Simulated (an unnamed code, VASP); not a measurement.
## Cross-check of InTe between VASP and the unnamed code

Wanted: the spread between two codes on one cell, functional and k mesh. The cell is taken from a series of runs on this material, whose earlier steps may have relaxed, scaled, displaced or heated it; both programs get it as it stands.

Method: plane waves, with VASP 6.6.1 beside it; PBE, in the unnamed code.

### 1. Set-up

The cell holds 4 atoms: 2 In and 2 Te. Cell: a = 4.383 Å, b = 4.383 Å, c = 34.500 Å, α = 90.0°, β = 90.0°, γ = 120.0°. Vacuum lies along c.

### 2. VASP: zone-centre phonons, PBE

Second derivatives magnify differences that forces hide, and they need a tight electronic threshold.

Lines of VASP's logs that name or quote its potential files are left out.

INCAR

```
SYSTEM = InTe
PREC = Accurate
ENCUT = 500
EDIFF = 1E-08
NELM = 120
ISMEAR = 0
SIGMA = 0.01
LREAL = .FALSE.
ALGO = Normal
GGA = PE
NBANDS = 25
LORBIT = 11
LWAVE = .FALSE.
LCHARG = .FALSE.
ISIF = 2
LDIPOL = .TRUE.
IDIPOL = 3
DIPOL = 0.5 0.5 0.319
LVHAR = .TRUE.
IBRION = 8
LASPH = .TRUE.
GGA_COMPAT = .FALSE.
EFERMI = MIDGAP
NELMDL = -8
KPAR = 2
```

POSCAR

```
InTe
1.0
    4.3832393420      0.0000000000      0.0000000000
   -2.1916196710      3.7959966211      0.0000000000
    0.0000000000      0.0000000000     34.5000080000
In Te
2 2
Direct
    0.3333333333      0.6666666667      0.3597463022
    0.3333333333      0.6666666667      0.2779347093
    0.6666666667      0.3333333333      0.3998381146
    0.6666666667      0.3333333333      0.2378428969
```

KPOINTS

```
Automatic mesh
0
Gamma
9 9 1
0 0 0
```

Potentials, in the order of the species: In_d and Te (PBE family, release 64).

Launch:

```console
> mpirun -np 2 vasp_std
```

Numbers of over 12 decimals in the logs are rounded to 6 here.

The program printed:

```text
[banner, memory and clock lines left out]
running    2 mpi-ranks, on    1 nodes
 distrk:  each k-point on    1 cores,    2 groups
 distr:  one band on    1 cores,    1 groups

 POSCAR found type information on POSCAR InTe
 POSCAR found :  2 types and       4 ions
 LDA part: xc-table for (Slater+PW92), standard interpolation
 POSCAR, INCAR and KPOINTS ok, starting setup
 FFT: planning ... GRIDC
 FFT: planning ... GRID_SOFT
 FFT: planning ... GRID
 WAVECAR not read
 entering main loop
       N       E                     dE             d eps       ncg     rms          rms(c)
DAV:   1     0.274067450950E+03    0.27407E+03   -0.13667E+04   680   0.107E+03
DAV:   2     0.122837790940E+02   -0.26178E+03   -0.25782E+03   723   0.271E+02
DAV:   3    -0.120608229216E+02   -0.24345E+02   -0.24248E+02   790   0.108E+02
DAV:   4    -0.129396098924E+02   -0.87879E+00   -0.87835E+00   804   0.249E+01
DAV:   5    -0.129610640316E+02   -0.21454E-01   -0.21454E-01   943   0.360E+00
DAV:   6    -0.129617497705E+02   -0.68574E-03   -0.68574E-03   936   0.505E-01
DAV:   7    -0.129617742355E+02   -0.24465E-04   -0.24465E-04   936   0.940E-02
DAV:   8    -0.129617754203E+02   -0.11847E-05   -0.11844E-05   919   0.186E-02    0.702E+00
DAV:   9    -0.127790815778E+02    0.18269E+00   -0.40213E-01   782   0.765E+00    0.455E+00
DAV:  10    -0.127684124389E+02    0.10669E-01   -0.30340E-01   864   0.390E+00    0.100E+00
DAV:  11    -0.127627512798E+02    0.56612E-02   -0.27460E-02   805   0.182E+00    0.711E-01
DAV:  12    -0.127630791543E+02   -0.32787E-03   -0.42648E-03   797   0.390E-01    0.213E-01
DAV:  13    -0.127633329796E+02   -0.25383E-03   -0.39454E-04   800   0.120E-01    0.504E-02
DAV:  14    -0.127634473056E+02   -0.11433E-03   -0.15510E-04   686   0.601E-02    0.280E-02
[...]
DAV:  23    -0.127637206387E+02   -0.21624E-05   -0.46034E-08   562   0.487E-04    0.167E-04
DAV:  24    -0.127637210521E+02   -0.41335E-06   -0.42289E-09   558   0.407E-04    0.666E-05
DAV:  25    -0.127637216810E+02   -0.62890E-06   -0.56121E-09   471   0.209E-04    0.613E-05
DAV:  26    -0.127637220594E+02   -0.37846E-06   -0.23127E-09   494   0.148E-04    0.989E-05
DAV:  27    -0.127637221813E+02   -0.12191E-06    0.17226E-09   508   0.811E-05    0.300E-05
DAV:  28    -0.127637222132E+02   -0.31839E-07    0.26412E-09   492   0.547E-05    0.271E-05
DAV:  29    -0.127637222247E+02   -0.11506E-07    0.28236E-09   429   0.371E-05    0.190E-05
DAV:  30    -0.127637222287E+02   -0.40695E-08    0.28395E-09   433   0.304E-05
   1 F= -.12763722E+02 E0= -.12763722E+02  d E =0.000000E+00
 Linear response reoptimize wavefunctions to high precision
DAV:   1    -0.127637222301E+02   -0.13265E-08    0.28421E-09   436   0.164E-05
DAV:   2    -0.127637222300E+02    0.25466E-10    0.28363E-09   359   0.102E-05
DAV:   3    -0.127637222300E+02    0.36380E-11    0.28567E-09   338   0.693E-06
 Linear response DOF=           4
 Linear response progress:
  Degree of freedom:   1/  4
       N       E                     dE             d eps       ncg     rms          rms(c)
RMM:   1    -0.232104066985E+00   -0.23210E+00   -0.13126E-01  2957   0.411E+00
RMM:   2    -0.234516026513E+00   -0.24120E-02   -0.15201E-02  3401   0.884E-01    0.937E-02
RMM:   3    -0.234544124166E+00   -0.28098E-04   -0.18221E-03  3716   0.285E-01    0.425E-02
[... 5 lines left out ...]
RMM:   9    -0.234360943309E+00    0.14338E-06    0.74943E-07  4372   0.105E-03    0.192E-04
RMM:  10    -0.234360936674E+00    0.66354E-08    0.26192E-07  4217   0.542E-04    0.117E-04
RMM:  11    -0.234361086122E+00   -0.14945E-06    0.19644E-07  4158   0.304E-04    0.101E-04
RMM:  12    -0.234361122552E+00   -0.36431E-07    0.10432E-07  4163   0.173E-04    0.579E-05
RMM:  13    -0.234361119977E+00    0.25750E-08    0.11909E-07  4089   0.106E-04    0.250E-05
RMM:  14    -0.234361112716E+00    0.72617E-08    0.68125E-08  4150   0.683E-05    0.952E-06
 first order change of Fermi-energy   0.24386E-05
 force on displaced ion       1 direction 1 :  -3.940   0.000   0.000
 Linear response progress:
  Degree of freedom:   2/  4
       N       E                     dE             d eps       ncg     rms          rms(c)
RMM:   1    -0.360256944245E+00   -0.36026E+00    0.21165E-01   908   0.102E+01
RMM:   2    -0.246475790431E+00    0.11378E+00   -0.52111E-02   993   0.546E+00    0.621E-01
RMM:   3    -0.245842312685E+00    0.63348E-03   -0.68188E-02  1134   0.188E+00    0.192E-01
RMM:   4    -0.245182598169E+00    0.65971E-03   -0.39227E-03  1099   0.497E-01    0.151E-01
RMM:   5    -0.245139227734E+00    0.43370E-04   -0.55268E-04  1140   0.162E-01    0.140E-01
RMM:   6    -0.245043119188E+00    0.96109E-04   -0.16507E-04  1128   0.728E-02    0.815E-02
RMM:   7    -0.244935723250E+00    0.10740E-03   -0.17031E-04  1011   0.740E-02    0.189E-02
RMM:   8    -0.244922344811E+00    0.13378E-04   -0.36786E-05  1196   0.316E-02    0.159E-02
RMM:   9    -0.244927917851E+00   -0.55730E-05   -0.77884E-06  1177   0.113E-02    0.202E-02
RMM:  10    -0.244903884610E+00    0.24033E-04   -0.93704E-06   964   0.139E-02    0.165E-02
RMM:  11    -0.244903805680E+00    0.78930E-07   -0.25676E-06  1104   0.783E-03    0.138E-02
RMM:  12    -0.244909521584E+00   -0.57159E-05   -0.22132E-07  1107   0.315E-03    0.948E-03
RMM:  13    -0.244919828435E+00   -0.10307E-04   -0.94629E-07  1091   0.330E-03    0.291E-03
RMM:  14    -0.244924454445E+00   -0.46260E-05    0.37246E-07  1123   0.188E-03    0.283E-03
[...]
RMM:  20    -0.244929695630E+00   -0.60781E-07    0.57398E-08  1170   0.227E-04    0.518E-05
RMM:  21    -0.244929647308E+00    0.48322E-07   -0.70270E-08  1143   0.865E-05    0.308E-05
RMM:  22    -0.244929581338E+00    0.65970E-07    0.54345E-08  1158   0.868E-05    0.680E-05
RMM:  23    -0.244929477730E+00    0.10361E-06   -0.24218E-08  1153   0.455E-05    0.324E-05
RMM:  24    -0.244929326580E+00    0.15115E-06    0.17465E-08  1176   0.499E-05    0.127E-05
RMM:  25    -0.244929273966E+00    0.52614E-07   -0.46212E-09  1171   0.315E-05    0.119E-05
RMM:  26    -0.244929257063E+00    0.16902E-07    0.33040E-09  1167   0.243E-05    0.243E-06
RMM:  27    -0.244929250973E+00    0.60907E-08   -0.55344E-09  1144   0.186E-05    0.119E-06
 first order change of Fermi-energy   0.39046E+00
 force on displaced ion       1 direction 3 :   0.000   0.000  -5.727
 Linear response progress:
  Degree of freedom:   3/  4
       N       E                     dE             d eps       ncg     rms          rms(c)
RMM:   1    -0.472466094589E-01   -0.47247E-01    0.57135E-02  3944   0.102E+00
RMM:   2    -0.454316125962E-01    0.18150E-02    0.66027E-04  3392   0.404E-01    0.940E-02
RMM:   3    -0.460332204808E-01   -0.60161E-03   -0.12293E-03  3893   0.148E-01    0.425E-02
RMM:   4    -0.461372621959E-01   -0.10404E-03   -0.10231E-04  3843   0.558E-02    0.271E-02
RMM:   5    -0.461966123779E-01   -0.59350E-04   -0.12609E-05  3823   0.219E-02    0.720E-03
RMM:   6    -0.461996023407E-01   -0.29900E-05   -0.23970E-06  3834   0.748E-03    0.331E-03
RMM:   7    -0.461959017610E-01    0.37006E-05   -0.42280E-07  3703   0.332E-03    0.635E-04
RMM:   8    -0.461974146376E-01   -0.15129E-05   -0.15995E-07  3941   0.110E-03    0.568E-04
RMM:   9    -0.461974317664E-01   -0.17129E-07    0.36223E-07  4371   0.375E-04    0.659E-04
RMM:  10    -0.461977969175E-01   -0.36515E-06   -0.25858E-08  3749   0.187E-04    0.678E-04
 first order change of Fermi-energy   0.95189E-05
 force on displaced ion       3 direction 1 :  -4.118  -0.001  -0.001
 Linear response progress:
  Degree of freedom:   4/  4
       N       E                     dE             d eps       ncg     rms          rms(c)
RMM:   1    -0.119867790819E+00   -0.11987E+00   -0.78512E-02  1282   0.480E+00
RMM:   2    -0.777829022031E-01    0.42085E-01   -0.15490E-01   988   0.272E+00    0.247E-01
RMM:   3    -0.657359926513E-01    0.12047E-01   -0.82343E-03   980   0.100E+00    0.797E-02
RMM:   4    -0.656054892447E-01    0.13050E-03   -0.95701E-04   946   0.274E-01    0.451E-02
RMM:   5    -0.656139497518E-01   -0.84605E-05   -0.28557E-04  1141   0.969E-02    0.439E-02
RMM:   6    -0.656435004901E-01   -0.29551E-04   -0.24898E-04  1018   0.483E-02    0.347E-02
RMM:   7    -0.656604743804E-01   -0.16974E-04   -0.32235E-05  1116   0.177E-02    0.127E-02
RMM:   8    -0.656987361637E-01   -0.38262E-04   -0.17838E-05  1107   0.247E-02    0.868E-03
RMM:   9    -0.657094771545E-01   -0.10741E-04   -0.52685E-06  1074   0.629E-03    0.101E-02
RMM:  10    -0.657549971175E-01   -0.45520E-04   -0.43153E-06  1017   0.558E-03    0.102E-02
RMM:  11    -0.657494295786E-01    0.55675E-05   -0.14686E-06  1000   0.341E-03    0.137E-03
RMM:  12    -0.657514358862E-01   -0.20063E-05   -0.39547E-07  1071   0.153E-03    0.256E-03
RMM:  13    -0.657707782536E-01   -0.19342E-04   -0.14423E-06  1134   0.279E-03    0.268E-03
RMM:  14    -0.657819674652E-01   -0.11189E-04   -0.79829E-07  1059   0.104E-03    0.128E-03
[...]
RMM:  21    -0.657861887157E-01    0.21754E-06    0.11889E-07  1159   0.833E-05    0.222E-04
RMM:  22    -0.657859085409E-01    0.28017E-06    0.27070E-08  1156   0.658E-05    0.674E-05
RMM:  23    -0.657856943789E-01    0.21416E-06    0.50714E-08  1151   0.421E-05    0.195E-05
RMM:  24    -0.657855917644E-01    0.10261E-06    0.13386E-08  1148   0.268E-05    0.133E-05
RMM:  25    -0.657855424675E-01    0.49297E-07    0.44204E-08  1149   0.190E-05    0.482E-06
RMM:  26    -0.657855219707E-01    0.20497E-07    0.36400E-08  1172   0.148E-05    0.995E-07
RMM:  27    -0.657855057922E-01    0.16178E-07    0.44629E-08  1062   0.130E-05    0.669E-07
RMM:  28    -0.657855094903E-01   -0.36982E-08    0.36351E-08   928   0.117E-05    0.703E-07
 first order change of Fermi-energy  -0.21762E+00
 force on displaced ion       3 direction 3 :   0.000  -0.000  -6.963
 Linear response finished
```

From OUTCAR (step 2):

```text
ion  position               nearest neighbor table
   1  0.333  0.667  0.360-   2 2.82   3 2.88   3 2.88   3 2.88
   2  0.333  0.667  0.278-   1 2.82   4 2.88   4 2.88   4 2.88
   3  0.667  0.333  0.400-   1 2.88   1 2.88   1 2.88
   4  0.667  0.333  0.238-   2 2.88   2 2.88   2 2.88

  LATTYP: Found a hexagonal cell.
 ALAT       =     4.3832393420
 C/A-ratio  =     7.8708930332

 Subroutine GETGRP returns: Found 12 space group operations
 (whereof  6 operations were pure point group operations)

The static configuration has the point symmetry C_3v.
 The point group associated with its full space group is D_3h.

 Found     12 irreducible k-points:

   k-points           NKPTS =     12   k-points in BZ     NKDIM =     12   number of bands    NBANDS=     25

   dimension x,y,z NGX =    32 NGY =   32 NGZ =  252
   dimension x,y,z NGXF=    64 NGYF=   64 NGZF=  504

   ENCUT  =  500.0 eV  36.75 Ry    6.06 a.u.   7.99  7.99 62.90*2*pi/ulx,y,z

   NELECT =      38.0000    total number of electrons

 k-points in reciprocal lattice and weights: Automatic mesh
   0.00000000  0.00000000  0.00000000       0.012
   0.11111111  0.00000000  0.00000000       0.074
   0.22222222 -0.00000000  0.00000000       0.074
   0.33333333  0.00000000  0.00000000       0.074
   0.44444444 -0.00000000  0.00000000       0.074
   0.11111111  0.11111111  0.00000000       0.074
   0.22222222  0.11111111  0.00000000       0.148
   0.33333333  0.11111111  0.00000000       0.148
   0.44444444  0.11111111  0.00000000       0.074
   0.22222222  0.22222222  0.00000000       0.074
   0.33333333  0.22222222  0.00000000       0.148
   0.33333333  0.33333333  0.00000000       0.025

 dipolmoment           0.000000      0.000000      0.000001 electrons x Angstroem

 average (electrostatic) potential at core
       1-103.8224       2-103.8224       3 -96.6704       4 -96.6704

  Total        0.0019526      0.0019526      0.0166850      0.0000000      0.0000000      0.0000000
  in kB        0.0054500      0.0054500      0.0465690      0.0000000      0.0000000      0.0000000
  external PRESSURE =       0.0191563 kB  Pullay stress =       0.0000000 kB

  energy-cutoff  :      500.00
  volume of cell :      574.04
      direct lattice vectors                 reciprocal lattice vectors
     4.383239342  0.000000000  0.000000000     0.228141774  0.131717715  0.000000000
    -2.191619671  3.795996621  0.000000000     0.000000000  0.263435429  0.000000000
     0.000000000  0.000000000 34.500008000     0.000000000  0.000000000  0.028985501

 POSITION                                       TOTAL-FORCE (eV/Angst)
 -----------------------------------------------------------------------------------
     -0.00000      2.53066     12.41125        -0.000000     -0.000000     -0.010729
     -0.00000      2.53066      9.58875         0.000000     -0.000000      0.010729
      2.19162      1.26533     13.79442        -0.000000      0.000000      0.012261
      2.19162      1.26533      8.20558        -0.000000     -0.000000     -0.012261
 -----------------------------------------------------------------------------------
    total drift:                                0.000001     -0.000001      0.000004

 Eigenvectors and eigenvalues of the dynamical matrix
 ----------------------------------------------------

   1 f  =    5.820260 THz    36.569771 2PiTHz  194.142972 cm-1    24.070650 meV
             X         Y         Z           dx          dy          dz
     -0.000000  2.530664 12.411250    -0.000000   -0.000000    0.652625
     -0.000000  2.530664  9.588750    -0.000000   -0.000000   -0.652625
      2.191620  1.265332 13.794418     0.000000    0.000000   -0.272178
      2.191620  1.265332  8.205582     0.000000    0.000000    0.272178

   2 f  =    4.295903 THz    26.991958 2PiTHz  143.295915 cm-1    17.766421 meV
             X         Y         Z           dx          dy          dz
     -0.000000  2.530664 12.411250    -0.000000    0.000000   -0.181542
     -0.000000  2.530664  9.588750    -0.000000    0.000000   -0.181542
      2.191620  1.265332 13.794418     0.000000   -0.000000    0.683405
      2.191620  1.265332  8.205582     0.000000   -0.000000    0.683405

   3 f  =    4.045729 THz    25.420063 2PiTHz  134.950983 cm-1    16.731782 meV
             X         Y         Z           dx          dy          dz
     -0.000000  2.530664 12.411250     0.000003   -0.511945    0.000000
     -0.000000  2.530664  9.588750     0.000003   -0.511945   -0.000000
      2.191620  1.265332 13.794418    -0.000003    0.487762    0.000000
      2.191620  1.265332  8.205582    -0.000003    0.487762   -0.000000

   4 f  =    4.045729 THz    25.420063 2PiTHz  134.950983 cm-1    16.731782 meV
             X         Y         Z           dx          dy          dz
     -0.000000  2.530664 12.411250     0.511945    0.000003   -0.000000
     -0.000000  2.530664  9.588750     0.511945    0.000003   -0.000000
      2.191620  1.265332 13.794418    -0.487762   -0.000003   -0.000000
      2.191620  1.265332  8.205582    -0.487762   -0.000003    0.000000

   5 f  =    3.913089 THz    24.586660 2PiTHz  130.526583 cm-1    16.183226 meV
             X         Y         Z           dx          dy          dz
     -0.000000  2.530664 12.411250    -0.000008    0.503581    0.000000
     -0.000000  2.530664  9.588750     0.000008   -0.503581    0.000000
      2.191620  1.265332 13.794418     0.000008   -0.496394    0.000000
      2.191620  1.265332  8.205582    -0.000008    0.496394   -0.000000

   6 f  =    3.913089 THz    24.586660 2PiTHz  130.526583 cm-1    16.183226 meV
             X         Y         Z           dx          dy          dz
     -0.000000  2.530664 12.411250    -0.503581   -0.000008   -0.000000
     -0.000000  2.530664  9.588750     0.503581    0.000008   -0.000000
      2.191620  1.265332 13.794418     0.496394    0.000008   -0.000000
      2.191620  1.265332  8.205582    -0.496394   -0.000008    0.000000

   7 f  =    2.392798 THz    15.034395 2PiTHz   79.815161 cm-1     9.895814 meV
             X         Y         Z           dx          dy          dz
     -0.000000  2.530664 12.411250     0.000000    0.000000   -0.272178
     -0.000000  2.530664  9.588750    -0.000000   -0.000000    0.272178
      2.191620  1.265332 13.794418     0.000000    0.000000   -0.652625
      2.191620  1.265332  8.205582    -0.000000   -0.000000    0.652625

   8 f  =    0.931665 THz     5.853825 2PiTHz   31.077006 cm-1     3.853056 meV
             X         Y         Z           dx          dy          dz
     -0.000000  2.530664 12.411250     0.000028    0.496394   -0.000000
     -0.000000  2.530664  9.588750    -0.000028   -0.496394   -0.000000
      2.191620  1.265332 13.794418     0.000028    0.503581   -0.000000
      2.191620  1.265332  8.205582    -0.000028   -0.503581   -0.000000

   9 f  =    0.931665 THz     5.853825 2PiTHz   31.077006 cm-1     3.853056 meV
             X         Y         Z           dx          dy          dz
     -0.000000  2.530664 12.411250    -0.496394    0.000028    0.000000
     -0.000000  2.530664  9.588750     0.496394   -0.000028    0.000000
      2.191620  1.265332 13.794418    -0.503581    0.000028    0.000000
      2.191620  1.265332  8.205582     0.503581   -0.000028    0.000000

  10 f/i=    0.008846 THz     0.055579 2PiTHz    0.295059 cm-1     0.036583 meV
             X         Y         Z           dx          dy          dz
     -0.000000  2.530664 12.411250    -0.469005    0.133964   -0.000000
     -0.000000  2.530664  9.588750    -0.469005    0.133964   -0.000000
      2.191620  1.265332 13.794418    -0.492258    0.140605    0.000000
      2.191620  1.265332  8.205582    -0.492258    0.140605   -0.000000

  11 f/i=    0.008846 THz     0.055579 2PiTHz    0.295059 cm-1     0.036583 meV
             X         Y         Z           dx          dy          dz
     -0.000000  2.530664 12.411250    -0.133964   -0.469005   -0.000000
     -0.000000  2.530664  9.588750    -0.133964   -0.469005   -0.000000
      2.191620  1.265332 13.794418    -0.140605   -0.492258   -0.000000
      2.191620  1.265332  8.205582    -0.140605   -0.492258   -0.000000

  12 f/i=    2.646406 THz    16.627861 2PiTHz   88.274610 cm-1    10.944652 meV
             X         Y         Z           dx          dy          dz
     -0.000000  2.530664 12.411250    -0.000000   -0.000000    0.683405
     -0.000000  2.530664  9.588750    -0.000000   -0.000000    0.683405
      2.191620  1.265332 13.794418    -0.000000   -0.000000    0.181542
      2.191620  1.265332  8.205582    -0.000000   -0.000000    0.181542

 ELASTIC MODULI CONTR FROM IONIC RELAXATION (kBar)
 Direction    XX          YY          ZZ          XY          YZ          ZX
 --------------------------------------------------------------------------------
 XX        -167.5410   -135.8075   -245.4753      0.0000      0.0000      0.0000
 YY        -135.8075   -167.5410   -245.4753      0.0000      0.0000      0.0000
 ZZ        -245.4753   -245.4753   -453.9639      0.0000     -0.0000      0.0000
 XY           0.0000      0.0000      0.0000    -15.8668      0.0000     -0.0000
 YZ          -0.0000      0.0000     -0.0000      0.0000    -41.5449      0.0000
 ZX           0.0000      0.0000      0.0000     -0.0000      0.0000    -82.1704
 --------------------------------------------------------------------------------

 vacuum level on the upper side and lower side of the slab         2.378         2.378
```

The gap is read on the k-mesh alone, so it is an upper bound where the band edges lie off the mesh. Energies printed during the response cycles are not total energies of the cell.

### A fault in the set-up: the dipole correction in a response run

The input of VASP's phonon run in step 2 combines linear response (IBRION = 8) with the dipole correction (LDIPOL). VASP doesn't warn of that, but in this version the combination can spoil the modes that move atoms along the normal. The modes show it: a free slab can be moved in any direction at no cost, so three of them must be zero, yet only two lie within 10 cm⁻¹ of zero.

The rerun leaves the dipole correction out. Changes to INCAR:

```diff
-LDIPOL = .TRUE.
-IDIPOL = 3
-DIPOL = 0.5 0.5 0.319
-LVHAR = .TRUE.
```

VASP rounds the bands to 28 for these ranks. The runs of the test:

| run | LDIPOL |
| --- | --- |
| first run | on |
| rerun | off |
| finite displacements | on |

The modes in cm⁻¹, with imaginary ones negative and each column sorted, so that a row need not be the same vibration throughout:

| no. | first run | rerun | finite displacements |
| --- | --- | --- | --- |
| 1 | -88.3 | -0.2 | -0.1 |
| 2 | -0.3 | -0.2 | -0.1 |
| 3 | -0.3 | -0.1 | -0.1 |
| 4 | 31.1 | 30.6 | 30.8 |
| 5 | 31.1 | 30.6 | 30.8 |
| 6 | 79.8 | 79.7 | 79.6 |
| 7 | 130.5 | 130.5 | 130.5 |
| 8 | 130.5 | 130.5 | 130.5 |
| 9 | 135.0 | 134.9 | 134.9 |
| 10 | 135.0 | 134.9 | 134.9 |
| 11 | 143.3 | 152.8 | 153.0 |
| 12 | 194.1 | 194.3 | 194.2 |

Finite displacements (IBRION = 6) are an independent check, and do work with the dipole correction. Row by row, the rerun and that check differ by at most 0.3 cm⁻¹. The first run was on 2 MPI ranks of Intel Xeon Platinum 8488C (Sapphire Rapids), shared host. The new runs used another build of VASP 6.6.1, on 8 MPI ranks of AMD EPYC (Zen 3) in a virtual machine, shared host.

Row by row, the first run and the rerun differ most at no. 1 (-88.3 against -0.2 cm⁻¹) and no. 11 (143.3 against 152.8 cm⁻¹). The new values replace the first ones. The other numbers above are still those of the first settings.

(Continued in part 2 of 2.)

[Lines on the potential files, build, host, timing and source positions are cut from VASP's logs without a mark.]

[Logs are printed without paths, hosts, clocks, repeated set-up lines and the standing remarks that a program may print on its own settings, such as how far it seeks lower states.]

[Hosts, paths, dates, database ids (printed as entryN), source tags and the programs' standing remarks are cut or masked in the printed files.]

[VASP runs that did not converge can be left out without a line of their own.]
